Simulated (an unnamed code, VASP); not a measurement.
# Cross-check of GaP between VASP and the unnamed code, part 2 of 2

One calculation is typed for both programs; each brings its own data sets. How far apart do they land? The cell is taken from a series of runs on this material, whose earlier steps may have relaxed, scaled, displaced or heated it; both programs get it as it stands.

VASP 6.6.1 and the unnamed code.

So far: Set-up; VASP: zone-centre phonons, PBE.

## (3) the unnamed code: zone-centre phonons, PBE

Level of this step: the unnamed code beside VASP: Kohn-Sham DFT, plane waves, PBE (unnamed code).

The unnamed code runs on its default PAW (the set named soft_2) files.

The same cell, functional and mesh now go to the unnamed code, which takes its cutoff from its data sets.

input.yaml reads:

```yaml
crystal:
  lattice:
    - [0.0, 2.798176707, 2.798176707]
    - [2.798176707, 0.0, 2.798176707]
    - [2.798176707, 2.798176707, 0.0]
  atoms:
    - { symbol: Ga, position: [0.0, 0.0, 0.0] }
    - { symbol: P, position: [0.25, 0.25, 0.25] }
kpoints:
  mp_grid: { grid: [8, 8, 8] }
hamiltonian:
  xc: pbe
scf:
  occupations: { method: fixed }
output:
  eigenvalues: true
phonons:
  method: dfpt
  dielectric: true
  rigid_motions: translations
  qmesh: [4, 4, 4]
  temperatures: { t_max: 1000, t_step: 50 }
  qpath:
    path:
      - [[0.0, 0.0, 0.0], [-0.5, -0.5, 0.0], [-0.375, -0.375, 0.25]]
      - [[-0.375, 0.0, 0.375], [0.0, 0.0, 0.0], [0.0, 0.0, 0.5], [-0.5, -0.25, 0.25], [-0.5, -0.5, 0.0]]
    npoints: 10
```

Launch:

```bash
dft run input.yaml --threads 2 --pin off --max-ram 5120MiB --backend cpu --events-out ev --progress --plain --runs-dir out
```

Numbers of over 12 decimals in the logs are rounded to 6 here.

The log of the run:

```text
Warning: phonons: the dynamical matrix that this run interpolates holds no multipole term above the dipole-dipole one, and a site of this crystal is no centre of inversion, so its interpolated transverse optical and acoustic branches and sound speeds can stay off near Gamma, and the density of states and the thermodynamics with them. What a run solves at a wave vector of phonons.qpoints, Gamma apart, where the deck admits one, is free of this, and under fd what a larger phonons.supercell samples
Engine: dft, x86_64-unknown-linux-gnu
Pseudopotentials: kind: paw
Pseudopotential: Ga, paw, valence charge 13, recommended cutoff 420 eV (normal), Ga.paw
Pseudopotential: P, paw, valence charge 5, recommended cutoff 420 eV (normal), P.paw
Functional definition: PBE
  parameter kappa = 0.804
  parameter beta = 0.066725
  exchange = pbe_x(kappa = kappa, mu = beta*pi^2/3)
  correlation = pbe_c(beta = beta)
Crystal: 2 atoms, lattice volume = 43.818 Å³
Basis set: ecut = 420 eV, 869 PW (Γ), exchange–correlation on 54×54×54 points (8 copies of the dense FFT grid, shifted against one another)
Bands: 13, of which v1, the nominal top of the filled ones, is band 9 counted from 1 (8 counted from 0)
Symmetry: 24 space group operations
k-points: 95 of 512 (irreducible under 4 space group operations, time reversal used)
Non-local potential: Ga, projectors of the file, l = 0: 2, l = 1: 2, l = 2: 3, l = 3: 1
Non-local potential: P, projectors of the file, l = 0: 2, l = 1: 2, l = 2: 2
PAW form: soft (Blöchl's): semilocal exchange-correlation on the pseudo side does not see the compensation charge
PAW one-centre angular grid: Ga, 590 points (default); XC on 64 Gauss nodes
PAW one-centre angular grid: P, 110 points (default); XC on 64 Gauss nodes
Initial density: superposition of atomic densities (neutral atoms: chi_scale 0, normalization atom), corrected by the library's trained network
Initial wavefunctions: pseudopotential atomic-orbital guess
Functional: x = pbe(κ = 0.804, μ = 0.219515), c = pbe(β = 0.066725)
SCF iter   1: F=—  HF=-4539.535242 eV  |F-HF|=—  |Δ(HF+E_count)|=         —  Δρ=1.54e-3  dr2=1.56e-3  ethr=1.77e-3  ⟨swp⟩=5.0  Hψ=6515  notcnv=0  defer=173
preconditioner: auto → none  [insulator: Δε(μ)=1.183 eV  Ē_g=15.180 eV  n_scr=14 (ndim 8)  ℏωp=23.8 eV  f_vac=0.023  ε∞_Penn≈3.5]
SCF iter   2: F=—  HF=-4539.534585 eV  |F-HF|=—  |Δ(HF+E_count)|=   6.57e-4  Δρ=1.04e-3  dr2=3.98e-4  ethr=8.66e-6  ⟨swp⟩=2.8  Hψ=3156  notcnv=0  defer=186
SCF iter   3: F=—  HF=-4539.534471 eV  |F-HF|=—  |Δ(HF+E_count)|=   1.14e-4  Δρ=3.02e-4  dr2=5.01e-5  ethr=2.21e-6  ⟨swp⟩=2.0  Hψ=2290  notcnv=0  defer=180
SCF iter   4: F=—  HF=-4539.534522 eV  |F-HF|=—  |Δ(HF+E_count)|=   5.14e-5  Δρ=1.10e-4  dr2=5.74e-6  ethr=2.78e-7  ⟨swp⟩=2.0  Hψ=1749  notcnv=0  defer=159
SCF iter   5: F=—  HF=-4539.534526 eV  |F-HF|=—  |Δ(HF+E_count)|=   4.04e-6  Δρ=2.17e-5  dr2=3.07e-7  ethr=3.19e-8  ⟨swp⟩=2.0  Hψ=2088  notcnv=0  defer=142
SCF iter   6: F=—  HF=-4539.534525 eV  |F-HF|=—  |Δ(HF+E_count)|=   4.81e-7  Δρ=1.13e-5  dr2=2.92e-8  ethr=1.71e-9  ⟨swp⟩=3.1  Hψ=2445  notcnv=0  defer=139
SCF iter   7: F=—  HF=-4539.534526 eV  |F-HF|=—  |Δ(HF+E_count)|=   9.50e-9  Δρ=1.98e-6  dr2=7.25e-10  ethr=1.62e-10  ⟨swp⟩=2.0  Hψ=2070  notcnv=0  defer=139
SCF iter   8: F=-4539.534526 eV  HF=-4539.534526 eV  |F-HF|=2.73e-12  |Δ(HF+E_count)|=  2.69e-10  Δρ=1.14e-7  dr2=3.88e-12  ethr=1.00e-12  ⟨swp⟩=10.8  Hψ=9024  notcnv=0
SCF 1 converged in 8 iterations: F = -4539.534526 eV  dr2 = 3.88e-12
  greatest PAW one-centre occupation: 0.994 electrons in one spin orbital (limit 2), on the Ga atom at site 0 (counted from 0), in its partial waves of l = 2
DFPT response loops at Γ: preconditioner auto → none (the input reference at scf.mixing.eps_inf says where Resta's filter doesn't serve); β = 0.50; Broyden in place of MSR1
── the response to a field inside a basis, on 10×10×10 k-points: an SCF that follows is theirs, and a resumed run solves both again ──
Bands: 10, of which v1, the nominal top of the filled ones, is band 9 counted from 1 (8 counted from 0)
k-points: 110
Initial density: handed on by an earlier stage of this run
Initial wavefunctions: pseudopotential atomic-orbital guess (no wavefunctions were taken with the density)
Eigensolver: Dense (110 Hₖ)
SCF iter   1: F=—  HF=-4539.535784 eV  |F-HF|=—  |Δ(HF+E_count)|=         —  Δρ=1.78e-4  dr2=1.16e-5  ethr=1.00e-1
preconditioner: auto → none  [insulator: Δε(μ)=1.270 eV  Ē_g=12.869 eV  n_scr=14 (ndim 8)  ℏωp=23.8 eV  f_vac=0.017  ε∞_Penn≈4.4]
SCF iter   2: F=—  HF=-4539.535781 eV  |F-HF|=—  |Δ(HF+E_count)|=   3.11e-6  Δρ=1.32e-4  dr2=3.41e-6  ethr=6.42e-8
SCF iter   3: F=—  HF=-4539.535782 eV  |F-HF|=—  |Δ(HF+E_count)|=   7.03e-7  Δρ=1.55e-5  dr2=1.03e-7  ethr=1.89e-8
SCF iter   4: F=-4539.535781 eV  HF=-4539.535781 eV  |F-HF|=4.13e-8  |Δ(HF+E_count)|=   7.22e-8  Δρ=8.02e-6  dr2=2.74e-8  ethr=5.73e-10
SCF 1 converged in 4 iterations: F = -4539.535781 eV  dr2 = 2.74e-8
DFPT response loops at Γ: mixed as the last ones told, above
[...]
Internal energy: -4539.534526 eV  (E = F + TS)
E sigma→0 (E₀):  -4539.534526 eV
Fermi energy:    6.125737 eV
--- Per-component energies (eV) ---
  E_band       = -72.424132
  E_kinetic    = 183.951480
  E_local      = -2253.082375  (includes V_loc(G=0)·N_el)
  E_nonlocal   = 458.809634
  E_hartree    = 1037.612598
  E_xc         = -129.569893
  E_vxc        = -117.425509  (∫ρ·V_xc dr)
  E_paw        = -2558.821358  (= ΣΔE_a)
  E_vpaw       = -419.902350  (= ΣTr[D̂ρ^β])
  E_aug_tail   = -0.000114  (compensation charges beyond the density's cutoff)
  E_ewald      = -1278.434498
  E_smearing   = -0.000000  (= −TS)
  E_closure    = 0.000000  (closes the sum)
  Σ components = -4539.534526   (vs F -4539.534526, Δ=0.00e0)
--- Band table (eV; the first three rows and the last of 95) ---
  k-point 0: bands = [... 5 lower, -5.7986, 6.1257, 6.1257, 6.1257, 7.3118, 10.0218, 10.0218, 10.0218]
  k-point 1: bands = [... 5 lower, -5.6166, 4.4947, 5.9235, 5.9235, 8.1352, 10.3373, 10.3373, 10.4381]
  k-point 2: bands = [... 5 lower, -5.1022, 2.4097, 5.5346, 5.5346, 8.0031, 10.8177, 10.8177, 12.0810]
  k-point 94: bands = [... 5 lower, -3.1191, -0.0972, 2.9094, 3.0699, 10.6376, 10.8049, 11.9878, 12.2796]
--- Phonons (Γ-DFPT): 2 representative perturbations + reference, on 95 of 512 k-points (Σ response iterations 6) ---
  k mesh reduced under 4 symmetry operations, with k and −k counted as one. Each operation leaves every solved perturbation unchanged. A smaller set is not considered because the run solves the response to a homogeneous field
  ASR residual: 4.823e-5 → 0.000e0 eV/Å²; symmetrization residual: 2.717e-6 eV/Å²
  ASR residual per site (eV/Å²): 6.56e-6 4.82e-5
  Γ frequencies (cm⁻¹): 0.00 0.00 0.00 324.54 324.54 324.54
  ε∞ (high-frequency dielectric tensor):
       11.174781     0.000000     0.000000
        0.000000    11.174781     0.000000
        0.000000     0.000000    11.174781
  ε⁰ (static dielectric tensor: ions relaxed, cell fixed):
       13.752965     0.000000     0.000000
        0.000000    13.752965    -0.000000
        0.000000    -0.000000    13.752965
  ε⁰ − ε∞ (ionic part):
        2.578184    -0.000000     0.000000
       -0.000000     2.578184    -0.000000
        0.000000    -0.000000     2.578184
  softest optical mode at Γ: 324.54 cm⁻¹; the repairs (sum rule, projections) moved no ω² at Γ by more than (0.75 cm⁻¹)²
  Born effective charges Z* (e; rows j = field, columns β = displacement):
    site 0:
         2.27727   -0.00000    0.00000
         0.00000    2.27727    0.00000
        -0.00000    0.00000    2.27727
    site 1:
        -2.27727    0.00000   -0.00000
        -0.00000   -2.27727   -0.00000
         0.00000   -0.00000   -2.27727
  Z* charge neutrality: 3.148e-4 e pre-enforcement
  solved inside a basis spanned on kpoints, on 10×10×10 k-points transformed towards the longest dipole: ε∞ is read to err by 3.1e-2, Z* by 1.4e-2 e (field_mesh: kpoints solves on kpoints); Z* is corrected for what the basis lacks
  optical modes at Γ without the LO–TO term, one row a degenerate level:
      ω (cm⁻¹)  modes    IR ((D/Å)²/amu)
        324.54      3            16.7363
  optical modes at Γ + LO–TO along q̂ = [1.0000, 0.0000, 0.0000]:
      ω (cm⁻¹)  modes    IR ((D/Å)²/amu)
        324.54      2            11.1575
        360.03      1             5.5788
  optical modes at Γ + LO–TO along q̂ = [0.0000, 1.0000, 0.0000]:
      ω (cm⁻¹)  modes    IR ((D/Å)²/amu)
        324.54      2            11.1575
        360.03      1             5.5788
  optical modes at Γ + LO–TO along q̂ = [0.0000, 0.0000, 1.0000]:
      ω (cm⁻¹)  modes    IR ((D/Å)²/amu)
        324.54      2            11.1575
        360.03      1             5.5788
--- Phonons (arbitrary-q DFPT): 8 irreducible q on the 4×4×4 mesh ---
  q = [0.0000, 0.0000, 0.0000] (star 1, of the zone-centre solve; hermiticity 6.54e-7, symmetrization 1.83e-13): -0.00 0.00 0.00 324.54 324.54 324.54
  q = [0.0000, 0.0000, 0.2500] (star 8, 2 solved perturbations on 288 of 512 k-point pairs; hermiticity 3.43e-7, symmetrization 1.27e-12): 66.51 66.51 145.79 320.26 320.26 349.13
  q = [0.0000, 0.0000, -0.5000] (star 4, 2 solved perturbations on 150 of 512 k-point pairs; hermiticity 2.65e-7, symmetrization 1.62e-12): 82.90 82.90 214.45 318.92 318.92 330.59
  q = [0.0000, 0.2500, 0.2500] (star 6, 4 solved perturbations in 528 linear systems a pass and spin channel, the states on 164 of 512 k-point pairs; hermiticity 4.18e-7, symmetrization 2.15e-13): 87.05 87.05 149.88 317.48 317.48 351.15
  q = [0.0000, 0.2500, -0.5000] (star 24, 4 solved perturbations in 1600 linear systems a pass and spin channel, the states on 512 of 512 k-point pairs; hermiticity 3.77e-7, symmetrization 2.00e-13): 99.40 123.61 194.25 305.53 316.10 345.86
  q = [0.0000, 0.2500, -0.2500] (star 12, 4 solved perturbations in 904 linear systems a pass and spin channel, the states on 288 of 512 k-point pairs; hermiticity 2.89e-7, symmetrization 3.87e-13): 93.67 122.58 174.67 306.95 315.42 349.73
  q = [0.0000, -0.5000, -0.5000] (star 3, 4 solved perturbations in 308 linear systems a pass and spin channel, the states on 95 of 512 k-point pairs; hermiticity 4.97e-7, symmetrization 3.08e-13): 104.26 104.26 229.92 316.72 316.72 328.44
  q = [0.2500, -0.5000, -0.2500] (star 6, 4 solved perturbations in 502 linear systems a pass and spin channel, the states on 164 of 512 k-point pairs; hermiticity 3.51e-7, symmetrization 3.00e-13): 116.88 137.09 196.05 291.82 318.67 349.12
  sum rule: each row above includes the acoustic sum rule's correction from the zone centre's row sums; it moved no ω² by more than (0.65 cm⁻¹)²
  mesh force constants: q→R imaginary residual 1.53e-18; ASR residual 4.823e-5 → 0.000e0 eV/Å²; symmetrization residual 5.329e-15 eV/Å²
  interpolated dispersion: 63 rows × 6 modes
  density of states and harmonic sums: on the 20×20×20 q-mesh, interpolated from the force constants of a 4×4×4 supercell (with the dipole–dipole term)
  largest difference from the sums on the solved wave vectors: F 1.09e-2 eV, S 1.49e-5 and C_V 4.00e-6 eV/K
  zero-point energy: 0.084059 eV/cell   skipped modes (ω ≤ 0): 3   left out of the sums: 6.25e-5 of the cell's modes: C_V's classical limit lies that fraction below 3 k_B per atom; for a crystal, a wire or a layer, F and S can be off by more, and a phonons.interpolated_qmesh denser along its periods is the remedy for the sampling
[key lines of the parts left out:]
SCF converged after 8 iterations
Free energy (F): -4539.534526 eV
```

Wall time 1.9 min (2 threads of Intel Xeon 6975P-C (Granite Rapids), shared host).

In the SCF lines HF is the Harris–Foulkes energy and dr2 the Hartree energy of the density residual, in eV; the loop may stop once dr2 is under the threshold and the program's other checks hold. Hψ counts applications of the Hamiltonian.

## (4) Comparison

Known differences besides the potentials themselves: fixed occupations in the unnamed code, narrow Gaussian smearing in VASP; VASP's run holds the zone centre alone; VASP's response is taken on the typed mesh, the unnamed code refines its own for the field response alone; the cutoff is 420 eV in the unnamed code and 500 eV in VASP. Total energies have different zeros and are not compared.

Both answers:

```csv
quantity,unnamed code,VASP,difference
ε∞ xx,11.17,12.76,-12.43 %
ε∞ yy,11.17,12.76,-12.43 %
ε∞ zz,11.17,12.76,-12.43 %
Born charge of Ga1 (mean of the diagonal) (e),2.28,2.37,-0.09
Born charge of P2 (mean of the diagonal) (e),-2.28,-2.37,+0.09
optical mode 1 to 3 (cm⁻¹),324.5,323.9,+0.19 %
```

Modes are paired by rising frequency, not by their patterns, so a pair may set unlike modes beside each other; they are those without the splitting of longitudinal modes.

## (5) Summary of results

```
difference in ε∞ xx (zone-centre phonons, PBE) : -12 %
```

What this shows: The difference in ε∞ xx is -12 % (zone-centre phonons, PBE), beyond the 5 % picked in this series as the mark of a large difference. What causes the difference of the zone-centre phonons, PBE pair stays open here. How closely two codes agree says nothing of how well the functional describes the real material.

## A fault in the set-up: too coarse a k mesh for the dielectric tensor

The run discussed here is from an earlier part, so its input isn't shown above.

The dielectric tensor of VASP's phonon run of GaP at PBE comes from a 8×8×8 mesh. It converges far more slowly with the k mesh than the energy does, because the transitions with the least energy weigh most and often lie in a small part of the zone. VASP doesn't warn of that, so only denser meshes can show it.

The rerun has a denser mesh (without the modes, to save time). Changes to INCAR:

```diff
-IBRION = 8
-KPAR = 2
+KPAR = 8
```

KPOINTS:

```
Automatic mesh
0
Gamma
24 24 24
0 0 0
```

KPAR shares the k points among the ranks. The runs side by side:

| run | k mesh | ε∞ xx | Born charge xx of the first Ga (e) | Born charge xx of the first P (e) |
| --- | --- | --- | --- | --- |
| first run | 8×8×8 | 12.760 | 2.367 | -2.367 |
| the same again | 8×8×8 | 12.760 | 2.367 | -2.367 |
| test | 12×12×12 | 11.437 | 2.305 | -2.305 |
| test | 16×16×16 | 11.227 | 2.298 | -2.298 |
| rerun | 24×24×24 | 11.174 | 2.297 | -2.297 |

The last step of the series changes these results by at most 0.054 in ε∞ and 0.001 e, which is about how well the rerun is converged in this setting. The first run was on 2 MPI ranks of Intel Xeon Platinum 8488C (Sapphire Rapids), shared host. The new runs used another build of VASP 6.6.1, on 8 MPI ranks of AMD EPYC (Zen 3) in a virtual machine, shared host.

ε∞ xx goes from 12.760 to 11.174 (-12.4 %), the Born charge xx of the first Ga goes from 2.367 to 2.297 e (-3.0 %) and the Born charge xx of the first P goes from -2.367 to -2.297 e (-3.0 %). The new values replace the first ones. The other numbers above are still those of the first settings.

Beside the unnamed code, whose run is unchanged and keeps its own mesh (differences are the unnamed code less VASP):

| quantity | unnamed code | VASP, first | VASP, rerun | difference, first | difference, rerun |
| --- | --- | --- | --- | --- | --- |
| ε∞ xx | 11.175 | 12.760 | 11.174 | -1.586 | +0.001 |
| mean Born charge of the first Ga (e) | 2.277 | 2.367 | 2.297 | -0.090 | -0.020 |
| mean Born charge of the first P (e) | -2.277 | -2.367 | -2.297 | +0.090 | +0.020 |

The rerun lies closer to the unnamed code in every row, so VASP's set-up was at least part of the first difference there.

[Lines on the potential files, build, host, timing and source positions are cut from VASP's logs without a mark.]

[Logs are printed without paths, hosts, clocks, repeated set-up lines and the standing remarks that a program may print on its own settings, such as how far it seeks lower states.]

[Hosts, paths, dates, database ids (printed as entryN), source tags and the programs' standing remarks are cut or masked in the printed files.]

[VASP runs that did not converge can be left out without a line of their own.]
